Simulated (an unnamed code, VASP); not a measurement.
# TiTeS in two plane-wave programs, part 2 of 2

One calculation is typed for both programs; each brings its own data sets. How far apart do they land? The structure shown is the start of the unnamed-code relaxation below; VASP solves that cell, so the two are compared at the walk's first step.

VASP 6.6.1 and the unnamed code.

So far. Step 4 (Comparison): The forces differ by 13 meV/Å r.m.s., which is 0.7 % of the r.m.s. force of 1.794 eV/Å (both taken over all components). With vacuum in the cell, a pressure given here is an average over mostly empty space and none of the material.

## Step 6: VASP: single point, PBEsol, start cell, pair 2

Level of this step: PBEsol, no spin polarisation; plane waves and PAW (Ti_sv, S, Te) (VASP).

The same cell, functional, mesh and smearing now go to VASP, with its own data sets.

INCAR

```
SYSTEM = TiTeS
PREC = Accurate
ENCUT = 400
EDIFF = 1E-06
NELM = 120
ISMEAR = 1
SIGMA = 0.2
LREAL = .FALSE.
ALGO = Normal
GGA = PS
NBANDS = 18
LASPH = .TRUE.
LORBIT = 11
LWAVE = .FALSE.
LCHARG = .FALSE.
ISIF = 2
LDIPOL = .TRUE.
IDIPOL = 3
DIPOL = 0.5 0.5 0.332
LVHAR = .TRUE.
GGA_COMPAT = .FALSE.
NELMDL = -8
KPAR = 2
```

POSCAR

```
TiTeS
1.0
    3.5199590000      0.0000000000      0.0000000000
   -1.7599800000      3.0483740000      0.0000000000
    0.0000000000      0.0000000000     30.0000000000
Ti S Te
1 1 1
Direct
    0.0000000000      0.0000000000      0.3395746333
    0.3333333734      0.6666665573      0.3806301000
    0.6666669107      0.3333334427      0.2764619333
```

KPOINTS

```
Automatic mesh
0
Gamma
15 15 1
0 0 0
```

Potentials, in the order of the species: Ti_sv, S and Te (PBE family, release 64).

Launch:

```console
> mpirun -np 2 vasp_std
```

Some long numbers in the logs are rounded to 6 decimals here.

The program printed:

```text
[banner, memory and clock lines left out]
running    2 mpi-ranks, on    1 nodes
[...]
[... a notice as in an earlier step ...]

 LDA part: xc-table for (Slater+PW92), standard interpolation
 POSCAR, INCAR and KPOINTS ok, starting setup
[...]
entering main loop
       N       E                     dE             d eps       ncg     rms          rms(c)
DAV:   1     0.149073004723E+03    0.14907E+03   -0.95283E+03  1188   0.816E+02
DAV:   2    -0.527441432723E+00   -0.14960E+03   -0.14701E+03  1320   0.224E+02
DAV:   3    -0.210213620690E+02   -0.20494E+02   -0.20393E+02  1746   0.752E+01
DAV:   4    -0.219860019533E+02   -0.96464E+00   -0.96103E+00  1356   0.158E+01
[...]
DAV:  28    -0.193241319302E+02   -0.17579E-05   -0.46554E-08   796   0.141E-03    0.344E-04
DAV:  29    -0.193241333586E+02   -0.14283E-05   -0.30965E-08   794   0.856E-04    0.828E-05
DAV:  30    -0.193241339127E+02   -0.55415E-06   -0.90191E-09   698   0.355E-04
   1 F= -.19324134E+02 E0= -.19324822E+02  d E =0.206309E-02
```

Parts of OUTCAR (step 6):

```text
  Total       -0.0289813     -0.0289813     -0.0246703      0.0000000      0.0000000     -0.0000000
  in kB       -0.1442450     -0.1442450     -0.1227886      0.0000000      0.0000000     -0.0000000
  external PRESSURE =      -0.1370929 kB  Pullay stress =       0.0000000 kB

 POSITION                                       TOTAL-FORCE (eV/Angst)
 -----------------------------------------------------------------------------------
      0.00000      0.00000     10.18724         0.000000      0.000000     -0.011753
      0.00000      2.03225     11.41890        -0.000000      0.000000      0.025315
      1.75998      1.01613      8.29386         0.000000     -0.000000     -0.013561
 -----------------------------------------------------------------------------------
    total drift:                               -0.000343      0.000066     -0.000922

  FREE ENERGIE OF THE ION-ELECTRON SYSTEM (eV)
  ---------------------------------------------------
  free  energy   TOTEN  =       -19.3241339127 eV

  energy  without entropy=      -19.3261970024  energy(sigma->0) =      -19.32482161

[... 3 further parts left out ...]
[key lines of the parts left out:]
E-fermi :  -2.4520
```

The run ends at a pressure of -0.01 GPa, with forces up to 0.025 eV/Å.

## Step 7: Side by side

What differs besides the data sets and the points named for the pairs above, as far as they apply: the data sets hold 34 valence electrons in the unnamed code (on its PAW soft_1 files) and 24 in VASP; the cutoff is 420 eV in the unnamed code and 400 eV in VASP. Total energies have different zeros and are not compared.

At this near-relaxed geometry the largest component of a force difference is 25 meV/Å. With vacuum in the cell, a pressure given here is an average over mostly empty space and none of the material.

## Step 8: unnamed code: relaxation, PBEsol

The two programs are compared at the cell with which this relaxation starts, whose forces are those of its first step.

The structure compared here is the start of the unnamed-code relaxation; VASP solves that cell, so the two are compared at the walk's first step.

input.yaml

```yaml
crystal:
  lattice:
    - [3.5338809099, 0.0, 0.0]
    - [-1.766940455, 3.060430642, 0.0]
    - [0.0, 0.0, 30.0]
  atoms:
    - { symbol: Ti, position: [0.0, 0.0, 0.3395998532] }
    - { symbol: S, position: [0.3333333333, 0.6666666667, 0.38025988] }
    - { symbol: Te, position: [0.6666666667, 0.3333333333, 0.2768069335] }
  periodic: [true, true, false]
kpoints:
  mp_grid: { grid: [15, 15, 1] }
hamiltonian:
  xc: pbesol
  pseudopotentials: { kind: paw, paw: { folder: soft_1 }, xc_functional: pbe }
scf:
  occupations: { method: gaussian, width: 0.1 }
output:
  forces: true
  stress: true
  eigenvalues: true
relax:
  adjacent_minimum: "off"
  f_tol: 0.005
  max_steps: 80
  cell: { stress_2d_tol: 0.02 }
```

Launch:

```console
> dft run input.yaml --threads 4 --pin off --max-ram 16384MiB --backend cpu --events-out ev --progress --plain --runs-dir out
```

The program printed:

```text
[...]
Crystal: 3 atoms, lattice volume = 324.456 Å³
Basis set: ecut = 420 eV, 6299 PW (Γ), exchange–correlation on 48×48×432 points (8 copies of the dense FFT grid, shifted against one another)
Bands: 21, of which v1, the nominal top of the filled ones, is band 17 counted from 1 (16 counted from 0)
Symmetry: 6 space group operations
[...]
k-points: 27 of 225 (time reversal used)
[...]
--- Relaxed structure (4 steps of the walk, 4 accepted, 1 SCFs on fresh bases) ---
[...]
cell:  # Å, volume = 321.9045 Å³
    - [3.519959, 2.875381627424266e-11, 0]
    - [-1.759980, 3.048374, 0]
    - [0, 0, 30.0]
  atoms:
    - { symbol: Ti, position: [0, 0, 0.339575] }
    - { symbol: S, position: [0.333333, 0.666667, 0.380630] }
    - { symbol: Te, position: [0.666667, 0.333333, 0.276462] }
[key lines of the parts left out:]
SCF converged after 8 iterations
Free energy (F): -10263.500854 eV
Fermi energy:    -4.884548 eV
P = ½ c Tr σ = -0.0017 N/m
```

Run time: 34 s. Hardware: 4 threads of Arm Neoverse V1, shared host; peak memory 0.7 GiB.

## Step 9: VASP: single point, PBEsol, start cell, pair 3

The same cell, functional, mesh and smearing now go to VASP, with its own data sets.

Changes to INCAR since step 6:

```diff
@@ -5,4 +5,4 @@
 NELM = 120
-ISMEAR = 1
-SIGMA = 0.2
+ISMEAR = 0
+SIGMA = 0.1
 LREAL = .FALSE.
```

POSCAR

```
TiTeS
1.0
    3.5338810000      0.0000000000      0.0000000000
   -1.7669400000      3.0604310000      0.0000000000
    0.0000000000      0.0000000000     30.0000000000
Ti S Te
1 1 1
Direct
    0.0000000000      0.0000000000      0.3395998667
    0.3333331845      0.6666665577      0.3802598667
    0.6666665325      0.3333334423      0.2768069333
```

KPOINTS is that of step 6.

Launch:

```console
> mpirun -np 2 vasp_std
```

The program printed:

```text
[... set-up lines as in an earlier step ...]
 entering main loop
       N       E                     dE             d eps       ncg     rms          rms(c)
DAV:   1     0.150045217395E+03    0.15005E+03   -0.95688E+03  1188   0.819E+02
DAV:   2    -0.314821298856E+00   -0.15036E+03   -0.14682E+03  1318   0.224E+02
DAV:   3    -0.210487603862E+02   -0.20734E+02   -0.20615E+02  1746   0.758E+01
DAV:   4    -0.220121673230E+02   -0.96341E+00   -0.95969E+00  1366   0.162E+01
[...]
DAV:  26    -0.193273258755E+02   -0.36849E-05   -0.95197E-08   778   0.194E-03    0.937E-04
DAV:  27    -0.193273345959E+02   -0.87204E-05   -0.36449E-07   856   0.245E-03    0.980E-04
DAV:  28    -0.193273353603E+02   -0.76440E-06   -0.22527E-08   732   0.101E-03
   1 F= -.19327335E+02 E0= -.19323866E+02  d E =-.693806E-02
```

Parts of OUTCAR (step 9):

```text
  Total       -0.1633102     -0.1633103      0.1033165     -0.0000000     -0.0000000     -0.0000000
  in kB       -0.8064329     -0.8064331      0.5101814     -0.0000001     -0.0000000     -0.0000000
  external PRESSURE =      -0.3675615 kB  Pullay stress =       0.0000000 kB

 POSITION                                       TOTAL-FORCE (eV/Angst)
 -----------------------------------------------------------------------------------
      0.00000      0.00000     10.18800         0.000000      0.000000      0.017699
     -0.00000      2.04029     11.40780        -0.000000     -0.000000      0.048372
      1.76694      1.02014      8.30421         0.000000      0.000000     -0.066071
 -----------------------------------------------------------------------------------
    total drift:                                0.000343      0.000066     -0.000367

  FREE ENERGIE OF THE ION-ELECTRON SYSTEM (eV)
  ---------------------------------------------------
  free  energy   TOTEN  =       -19.3273353603 eV

  energy  without entropy=      -19.3203972963  energy(sigma->0) =      -19.32386633

[... 1 part as in an earlier step ...]

[... 2 further parts left out ...]
[key lines of the parts left out:]
E-fermi :  -2.4823
```

The run ends at a pressure of -0.04 GPa, with forces up to 0.066 eV/Å.

## Step 10: Differences

What differs besides the data sets and the points named for the pairs above, as far as they apply: the data sets hold 34 valence electrons in the unnamed code (on its PAW soft_1 files) and 24 in VASP. Total energies have different zeros and are not compared.

Forces (eV/Å; atoms numbered as in POSCAR):

| atom | unnamed code x, y, z | VASP x, y, z |
| --- | --- | --- |
| Ti1 | 0.000, 0.000, 0.018 | 0.000, 0.000, 0.018 |
| S2 | 0.000, 0.000, 0.023 | 0.000, 0.000, 0.048 |
| Te3 | 0.000, 0.000, -0.041 | 0.000, 0.000, -0.066 |

The forces differ by 12 meV/Å r.m.s., which is 41.9 % of the r.m.s. force of 0.028 eV/Å (both taken over all components). With vacuum in the cell, a pressure given here is an average over mostly empty space and none of the material.

## Step 11: Results

| Quantity | Value |
| --- | --- |
| r.m.s. force difference (single point, PBEsol, start cell, pair 1) | 0.72 % of the r.m.s. force |
| r.m.s. force difference (single point, PBEsol, start cell, pair 2) | 12 meV/Å |
| r.m.s. force difference (single point, PBEsol, start cell, pair 3) | 12 meV/Å |

**Reading.** The r.m.s. force difference is 12 meV/Å (single point, PBEsol, start cell, pair 2), at about the 12 meV/Å picked in this series as the mark of a large difference. The data sets hold unlike numbers of valence electrons (34 in the unnamed code and 24 in VASP), so part of the differences comes from the potentials. 4 further runs of this series are not shown here. Such differences can come from data sets, numerical settings and the points named under the comparisons, not from the functional's error against experiment.

[Lines on the potential files, build, host, timing and source positions are cut from VASP's logs without a mark.]

[Logs are printed without paths, hosts, clocks, repeated set-up lines and the standing remarks that a program may print on its own settings, such as how far it seeks lower states.]

[Hosts, paths, dates, database ids (printed as entryN), source tags and the programs' standing remarks are cut or masked in the printed files.]
